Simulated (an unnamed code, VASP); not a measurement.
MgO in VASP and in the unnamed code

Contents of INCAR:

```
SYSTEM = MgO
  PREC = Accurate
  ENCUT = 600
  EDIFF = 1E-7
  ISMEAR = -1
  SIGMA = 0.05
  LREAL = .FALSE.
  LASPH = .TRUE.
  NELM = 120
  ALGO = Normal
  ISIF = 3
  LWAVE = .FALSE.
  LCHARG = .FALSE.
  GGA = CA
  IBRION = 2
  NSW = 60
  EDIFFG = -0.01
  GGA_COMPAT = .FALSE.
  NELMIN = 4
```

Contents of KPOINTS:

```
Automatic mesh
0
G
  11 11 11
  0 0 0
```

File POSCAR:

```
MgO
1.0
    0.0000000000      2.0970013927      2.0970013927
    2.0970013927      0.0000000000      2.0970013927
    2.0970013927      2.0970013927      0.0000000000
Mg O
1 1
Direct
    0.0000000000      0.0000000000      0.0000000000
    0.5000000000      0.5000000000      0.5000000000
```

Contents of input.yaml:

```yaml
crystal:
  lattice:
    - [0.0, 2.0970013927, 2.0970013927]
    - [2.0970013927, 0.0, 2.0970013927]
    - [2.0970013927, 2.0970013927, 0.0]
  atoms:
    - { symbol: Mg, position: [0.0, 0.0, 0.0] }
    - { symbol: O, position: [0.5, 0.5, 0.5] }
hamiltonian:
  xc: lda
  pseudopotentials: { kind: paw }
kpoints:
  mp_grid: { grid: [11, 11, 11] }
scf:
  occupations: { method: fermi_dirac, width: 0.05 }
output:
  forces: true
  stress: true
relax:
  f_tol: 0.01
  max_steps: 40
  cell: { stress_tol: 0.05 }
```

Alike in both runs: task relaxation of cell and atoms; functional LDA; k mesh 11 × 11 × 11; occupations fermi-dirac, width 0.05 eV; no spin polarisation.

|  | VASP | unnamed code |
| --- | --- | --- |
| version | VASP 6.6.1 | unnamed code |
| potentials or method | VASP PAW LDA potentials, release 64 (Mg_sv, O) | unnamed-code PAW |
| plane-wave cutoff (eV) | 600 | 420 |
| valence electrons in the cell | 16 | 16 |

```csv
,VASP,unnamed code,unnamed code less VASP
relaxed volume (Å³/atom),9.01,8.99,-0.020
relaxed cell length with the largest relative difference (Å),2.943,2.941,-0.0022
```

LDA's correlation is that of Perdew and Zunger in VASP and of Perdew and Wang (1992) in the unnamed code.

Noted on VASP's run: the cutoff is short for stress, so the pressure is rough. Noted on the unnamed code's run: odd divisions of the mesh miss points on the zone boundary, where band edges often lie, so the gap on the mesh can be too wide; the plane-wave basis is chosen anew once the cell has moved, so the energies of steps on either side of that aren't comparable.

Refining the calculation:

There is a fault in the input of the VASP run above. ENCUT = 600 eV leaves little margin over the default cutoff (ENMAX) of the Mg_sv potential. An incomplete basis shows most in the stress, where it acts as a false pressure (Pulay stress), and so also in a relaxed cell. The usual choice for stresses is about 1.3 times the largest ENMAX.

So the calculation was run again with this line in the INCAR, all else as before:

```
ENCUT = 650
```

|  | first run | second run |
| --- | --- | --- |
| relaxed volume per atom (Å³) | 9.01 | 8.99 |
| relaxed length of the first cell vector (Å) | 2.943 | 2.941 |

Here the values hardly move, which could only be known by checking.

Both runs used VASP 6.6.1, the later one in a build with local bug fixes that don't change this comparison.

The programs were launched with these commands:

- VASP: `mpirun -np 1 vasp_std > vasp.out`
- unnamed code: `dft run input.yaml --threads 2 --pin off --max-ram 5632MiB --backend cpu --events-out ev --progress --plain --runs-dir out`
